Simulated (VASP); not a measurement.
# SiSn2 (P6/mmm) in VASP: relaxation of cell and atoms with PBE

Aim: the relaxation of cell and atoms of SiSn2 with PBE.

All numbers are computed with VASP 6.6.1; they aren't measurements. Logs are shortened: lines on timing, memory, paths and dates and some standing lists are left out, and cuts for length are marked.

## Step 1: The cell of the first run

The structure is hexagonal, space group P6/mmm (No. 191). Conventional cell: a = 3.638 Å, b = 3.638 Å, c = 6.305 Å, α = 90.00°, β = 90.00°, γ = 120.00°. Si (site symmetry 6/mmm) has 2 Sn at 1.89 Å within 2.5 Å. Within 2.6 Å of Sn (site symmetry 6mm) lie 1 Si at 1.89 Å and 1 Sn at 2.52 Å.

The cell was generated, and may not be a known phase.

## Step 2: Relaxation of cell and atoms, PBE

INCAR reads:

```
ALGO = Normal
EDIFF = 1E-7
EDIFFG = -0.08
ENCUT = 500
GGA = PE
GGA_COMPAT = False
IBRION = 2
ISIF = 3
ISMEAR = 0
LASPH = True
LCHARG = False
LREAL = False
LWAVE = False
NELM = 120
NELMIN = 4
NSW = 36
PREC = Accurate
SIGMA = 0.2
```

KPOINTS reads:

```
k-points
0
Gamma
  6 6 3
```

POSCAR reads:

```
SiSn2
1.0
    3.6375563300      0.0000000000      0.0000000000
   -1.8187781700      3.1502161900      0.0000000000
    0.0000000000      0.0000000000      6.3050656000
Si Sn
1 2
Direct
    0.0000000000      0.0000000000      0.0000000000
    0.0000000000      0.0000000000      0.7001257700
    0.0000000000      0.0000000000      0.2998742300
```

Potentials or basis: VASP PAW PBE potentials, release 64 (Si, Sn_d).

On the command line:

```sh
cat potpaw_PBE.64/Si/POTCAR potpaw_PBE.64/Sn_d/POTCAR > POTCAR
mpirun -np 1 vasp_std > vasp.out
```

OUTCAR:

```text
EDIFF = 1E-7
   EDIFFG = -0.08
   ENCUT = 500
   GGA = PE
   IBRION = 2
   ISIF = 3
   ISMEAR = 0
   LASPH = True
   LREAL = False
   NELM = 120
   NELMIN = 4
   NSW = 36
   PREC = Accurate

 ion  position               nearest neighbor table
   1  0.000  0.000  0.000-   2 1.89   3 1.89
   2  0.000  0.000  0.700-   1 1.89   3 2.52
   3  0.000  0.000  0.300-   1 1.89   2 2.52

  LATTYP: Found a hexagonal cell.
 ALAT       =     3.6375563300
 C/A-ratio  =     1.7333245256

  Lattice vectors:

 A1 = (   3.6375563300,   0.0000000000,   0.0000000000)
 A2 = (  -1.8187781700,   3.1502161900,   0.0000000000)
 A3 = (   0.0000000000,   0.0000000000,   6.3050656000)

Analysis of symmetry for initial positions (statically):
=====================================================================
 Subroutine PRICEL returns:
 Original cell was already a primitive cell.

 Routine SETGRP: Setting up the symmetry group for a
 hexagonal supercell.

 Subroutine GETGRP returns: Found 24 space group operations
 (whereof 24 operations were pure point group operations)
 out of a pool of 24 trial point group operations.

The static configuration has the point symmetry D_6h.

Analysis of symmetry for dynamics (positions and initial velocities):
=====================================================================
 Subroutine PRICEL returns:
 Original cell was already a primitive cell.

 Routine SETGRP: Setting up the symmetry group for a
 hexagonal supercell.

 Subroutine GETGRP returns: Found 24 space group operations
 (whereof 24 operations were pure point group operations)
 out of a pool of 24 trial point group operations.

The dynamic configuration has the point symmetry D_6h.

 Subroutine INISYM returns: Found 24 space group operations
 (whereof 24 operations are pure point group operations),
 and found     1 'primitive' translations

----------------------------------------------------------------------------------------

                                     Primitive cell

  volume of cell :      72.2503

  direct lattice vectors                    reciprocal lattice vectors
     3.637556330  0.000000000  0.000000000     0.274909832  0.158719266  0.000000000
    -1.818778170  3.150216190  0.000000000     0.000000000  0.317438531  0.000000000
     0.000000000  0.000000000  6.305065600     0.000000000  0.000000000  0.158602632

  length of vectors
     3.637556330  3.637556333  6.305065600     0.317438531  0.317438531  0.158602632

  position of ions in fractional coordinates (direct lattice)
     0.000000000  0.000000000  0.000000000
     0.000000000  0.000000000  0.700125770
     0.000000000  0.000000000  0.299874230

  ion indices of the primitive-cell ions
   primitive index   ion index
                 1           1
                 2           2
                 3           3

----------------------------------------------------------------------------------------

 KPOINTS: k-points

Automatic generation of k-mesh.
 Grid dimensions read from file:
 generate k-points for:    6    6    3

 Generating k-lattice:

  Cartesian coordinates                     Fractional coordinates (reciprocal lattice)
     0.045818305  0.026453211  0.000000000     0.166666667 -0.000000000  0.000000000
     0.000000000  0.052906422  0.000000000     0.000000000  0.166666667  0.000000000
     0.000000000  0.000000000  0.052867544     0.000000000  0.000000000  0.333333333

  Length of vectors
     0.052906422  0.052906422  0.052867544

  Shift w.r.t. Gamma in fractional coordinates (k-lattice)
     0.000000000  0.000000000  0.000000000

 Subroutine IBZKPT returns following result:
 ===========================================

 Found     14 irreducible k-points:

 Following reciprocal coordinates:
            Coordinates               Weight
  0.000000  0.000000  0.000000      1.000000
  0.166667 -0.000000  0.000000      6.000000
  0.333333  0.000000  0.000000      6.000000
  0.500000  0.000000  0.000000      3.000000
  0.166667  0.166667  0.000000      6.000000
  0.333333  0.166667  0.000000     12.000000
  0.333333  0.333333  0.000000      2.000000
  0.000000  0.000000  0.333333      2.000000
  0.166667 -0.000000  0.333333     12.000000
  0.333333  0.000000  0.333333     12.000000
  0.500000  0.000000  0.333333      6.000000
  0.166667  0.166667  0.333333     12.000000
  0.333333  0.166667  0.333333     24.000000
  0.333333  0.333333  0.333333      4.000000
   k-points           NKPTS =     14   k-points in BZ     NKDIM =     14   number of bands    NBANDS=     20
   number of dos      NEDOS =    301   number of ions     NIONS =      3
   total plane-waves  NPLWV =  37632
   dimension x,y,z NGX =    28 NGY =   28 NGZ =   48
   dimension x,y,z NGXF=    56 NGYF=   56 NGZF=   96
   ions per type =               1   2
   NGX,Y,Z   is equivalent  to a cutoff of  12.80, 12.80, 12.66 a.u.
   NGXF,Y,Z  is equivalent  to a cutoff of  25.59, 25.59, 25.31 a.u.
 SYSTEM =  unknown system
   PREC   = accura    normal or accurate (medium, high low for compatibility)
   ISTART =      0    job   : 0-new  1-cont  2-samecut
   ICHARG =      2    charge: 1-file 2-atom 10-const
   ISPIN  =      1    spin polarized calculation?
   LNONCOLLINEAR =      F non collinear calculations
   LSORBIT =      F    spin-orbit coupling
   LASPH  =      T    aspherical Exc in radial PAW
   ENCUT  =  500.0 eV  36.75 Ry    6.06 a.u.   6.63  6.63 11.50*2*pi/ulx,y,z
   NELM   =    120;   NELMIN=  4; NELMDL= -5     # of ELM steps
   EDIFF  = 0.1E-06   stopping-criterion for ELM
   LREAL  =      F    real-space projection
   EDIFFG = -.8E-01   stopping-criterion for IOM
   NSW    =     36    number of steps for IOM
   IBRION =      2    ionic relax: 0-MD 1-quasi-New 2-CG
   NFREE  =      1    steps in history (QN), initial steepest desc. (CG)
   ISIF   =      3    stress and relaxation
   ISYM   =      2    0-nonsym 1-usesym 2-fastsym
   POTIM  = 0.5000    time-step for ionic-motion
   TEBEG  =    0.0;   TEEND  =   0.0 temperature during run
   PSTRESS=    0.0 pullay stress
   NELECT =      32.0000    total number of electrons
   NUPDOWN=      -1.0000    fix difference up-down
   EMIN   =  10.00;   EMAX   =-10.00  energy-range for DOS
   EFERMI =   0.00;   METHOD = LEGACY
   ISMEAR =     0;   SIGMA  =   0.20  broadening in eV -4-tet -1-fermi 0-gaus
   EFERMI_NEDOS =   21; number of points for ismear=-14 and -15
   IALGO  =     38    algorithm
   IMIX   =      4    mixing-type and parameters
     AMIX     =   0.40;   BMIX     =  1.00
     AMIX_MAG =   1.60;   BMIX_MAG =  1.00
  volume/ion in A,a.u.               =      24.08       162.52
  Fermi-wavevector in a.u.,A,eV,Ry     =   1.247896  2.358181 21.187584  1.557243
  Thomas-Fermi vector in A             =   2.382007
   LORBIT       =      0    0 simple, 1 ext, 2 COOP (PROOUT), +10 PAW based schemes
   GGA     = PE    functional components
   LHFCALC =     F    Hartree Fock is set to
   AEXX    =    0.0000 exact exchange contribution
   IVDW    =     0    specifies the selected vdW correction
   LEPSILON=     F    determine dielectric tensor
   LRPA    =     F    only Hartree local field effects (RPA)
 conjugate gradient relaxation of ions
 non-spin polarized calculation
 Gauss-broadening in eV      SIGMA  =   0.20
  energy-cutoff  :      500.00
  volume of cell :       72.25
 maximum number of plane-waves:      1853
 NGX is ok and might be reduce to    28

--------------------------------------- Ionic step        1  -------------------------------------------

 number of electron      32.0000009 magnetization

 Free energy of the ion-electron system (eV)
  ---------------------------------------------------
  ext. energy  EPLUGINS =         0.00000000
  ---------------------------------------------------
  free energy    TOTEN  =        -2.48226173 eV

  energy without entropy =       -2.44857078  energy(sigma->0) =       -2.46541625

------------------------ aborting loop because EDIFF is reached ----------------------------------------

  FORCE on cell =-STRESS in cart. coord.  units (eV):
  Direction    XX          YY          ZZ          XY          YZ          ZX
  --------------------------------------------------------------------------------------
  -------------------------------------------------------------------------------------
  Total        0.4222509      0.4222509     66.3666352     -0.0000000     -0.0000000      0.0000000
  in kB        9.3635704      9.3635704   1471.7047310     -0.0000000     -0.0000000      0.0000000
  external PRESSURE =     496.8106239 kB  Pullay stress =       0.0000000 kB
[... 92 lines left out ...]
  FREE ENERGIE OF THE ION-ELECTRON SYSTEM (eV)
  ---------------------------------------------------
  free  energy   TOTEN  =        -7.7041670726 eV

  energy  without entropy=       -7.6767707930  energy(sigma->0) =       -7.69046893

 E-fermi :   4.4836     XC(G=0):  -8.7650

 val. band max:        4.3954315952   @ k =   0.5000   0.0000   0.3333
 cond. band min:       4.5556140512   @ k =   0.3333   0.1667   0.0000
 fundamental gap:      0.1601824559
 Fermi energy:         4.4836409556

 k-point     1 :       0.0000    0.0000    0.0000
  band No.  band energies     occupation
      1     -17.3113      2.00000
      2     -17.1107      2.00000
      3     -17.1107      2.00000
      4     -17.0841      2.00000
      5     -17.0841      2.00000
      6     -17.0419      2.00000
[... 311 lines left out ...]
     19       3.9516      1.99983
     20       5.1036      0.00001

 E-fermi :   7.1652     XC(G=0):  -9.9889

 val. band max:        7.0184933673   @ k =   0.1667  -0.0000   0.3333
 cond. band min:       7.3869101469   @ k =   0.3333   0.1667   0.0000
 fundamental gap:      0.3684167797
 Fermi energy:         7.1652275152

 k-point     1 :       0.0000    0.0000    0.0000
  band No.  band energies     occupation
      1     -14.4746      2.00000
      2     -14.4403      2.00000
      3     -14.4403      2.00000
      4     -14.4383      2.00000
      5     -14.4383      2.00000
      6     -14.4213      2.00000
[... 311 lines left out ...]
     19       6.3474      2.00000
     20       6.9281      1.90641

[... ionic steps 4 to 22 ...]

--------------------------------------- Ionic step       23  -------------------------------------------

 number of electron      31.9999997 magnetization

------------------------ aborting loop because EDIFF is reached ----------------------------------------
[... 69 lines left out ...]
--------------------------------------- Ionic step       25  -------------------------------------------

 number of electron      31.9999958 magnetization

 Free energy of the ion-electron system (eV)
  ---------------------------------------------------
  ext. energy  EPLUGINS =         0.00000000
  ---------------------------------------------------
  free energy    TOTEN  =       -12.03827542 eV

  energy without entropy =      -12.00765766  energy(sigma->0) =      -12.02296654

 E-fermi :   7.8032     XC(G=0): -10.1796

 val. band max:        7.7614659098   @ k =   0.1667  -0.0000   0.3333
 cond. band min:       7.9944953767   @ k =   0.1667   0.1667   0.3333
 fundamental gap:      0.2330294669
 Fermi energy:         7.8032223522

 k-point     1 :       0.0000    0.0000    0.0000
  band No.  band energies     occupation
      1     -14.0685      2.00000
      2     -14.0087      2.00000
      3     -14.0087      2.00000
      4     -14.0043      2.00000
      5     -14.0043      2.00000
      6     -13.9674      2.00000
[... 341 lines left out ...]
  FREE ENERGIE OF THE ION-ELECTRON SYSTEM (eV)
  ---------------------------------------------------
  free  energy   TOTEN  =       -12.0382754234 eV

  energy  without entropy=      -12.0076576577  energy(sigma->0) =      -12.02296654

 reached required accuracy - stopping structural energy minimisation
```

It took 7.3 min on 1 thread of Intel Xeon 8481C, shared host; peak memory 0.2 GiB.

Results:

| Quantity | Value |
| --- | --- |
| Free energy | -12.0383 eV |
| Relaxed volume | 24.76 Å³/atom |
| Relaxed cell | a = 3.087 Å, b = 3.087 Å, c = 9.003 Å, α = 90.00°, β = 90.00°, γ = 120.00° |
| Space group after relaxing (to 0.1 Å) | P6/mmm (No. 191) |
| Pressure after relaxing | 0.1 GPa |
| Largest force after relaxing | 0.023 eV/Å |

Forces in eV/Å, atoms in the order of the input:
```
Si   0.000  0.000  0.000
Sn   0.000  0.000 -0.023
Sn   0.000  0.000  0.023
```

Final structure:
```cif
data_structure
_symmetry_space_group_name_H-M 'P 1'
_symmetry_Int_Tables_number 1
_cell_length_a 3.0865
_cell_length_b 3.0865
_cell_length_c 9.0025
_cell_angle_alpha 90.000
_cell_angle_beta 90.000
_cell_angle_gamma 120.000
_cell_volume 74.27
loop_
_atom_site_label
_atom_site_type_symbol
_atom_site_fract_x
_atom_site_fract_y
_atom_site_fract_z
_atom_site_occupancy
Si1 Si 0.00000 0.00000 0.00000 1
Sn1 Sn 0.00000 0.00000 0.67754 1
Sn2 Sn 0.00000 0.00000 0.32246 1
```

Levels at points of the mesh, in eV from the Fermi level:
| k point | band 12 | band 13 | band 14 | band 15 | band 16 | band 17 | band 18 | band 19 | band 20 |
| --- | --- | --- | --- | --- | --- | --- | --- | --- | --- |
| (0.00, 0.00, 0.00) | -10.27 | -9.51 | -3.22 | -3.08 | 4.44 | 6.14 | 6.14 | 7.51 | 9.27 |
| (0.50, 0.00, 0.00) | -5.36 | -5.22 | -5.09 | -3.85 | -3.26 | 0.44 | 1.03 | 3.14 | 4.56 |

Caveat: the highest band isn't always empty, so the run may have too few bands; a cell axis changed by over 15 % at a fixed basis, so the end point is rough; spin-orbit coupling is left out, which moves the levels of the heavy elements.

A second look at the settings:

There is a warning in the output of the VASP run above:

```
Your highest band is occupied at some k-points! Unless you are
performing a calculation for an insulator or semiconductor, without
unoccupied bands, you have included TOO FEW BANDS!! Please increase
the parameter NBANDS in file INCAR to ensure that the highest band
is unoccupied at all k-points. It is always recommended to include
a few unoccupied bands to accelerate the convergence of
molecular-dynamics runs (even for insulators or semiconductors),
since the presence of unoccupied bands improves wavefunction
prediction and helps to suppress 'band-crossings'.
```

With 20 bands the highest one wasn't always empty. A run without an empty band can't tell whether further states should be occupied, and if they should, its results are off.

The run was repeated with this line in the INCAR, and nothing else changed:

```
NBANDS = 28
```

The warning no longer appears.

|  | first run | second run |
| --- | --- | --- |
| energy per atom, σ → 0 (eV) | -4.0077 | -4.0077 |
| relaxed volume per atom (Å³) | 24.76 | 24.75 |
| relaxed length of the first cell vector (Å) | 3.087 | 3.086 |
| relaxed length of the third cell vector (Å) | 9.003 | 9.002 |

Here the values hardly move, which could only be known by checking.

Both runs used VASP 6.6.1, the later one in a build with local bug fixes. The second took 222 s on one core of an Intel Xeon 6975P-C, on a shared host.
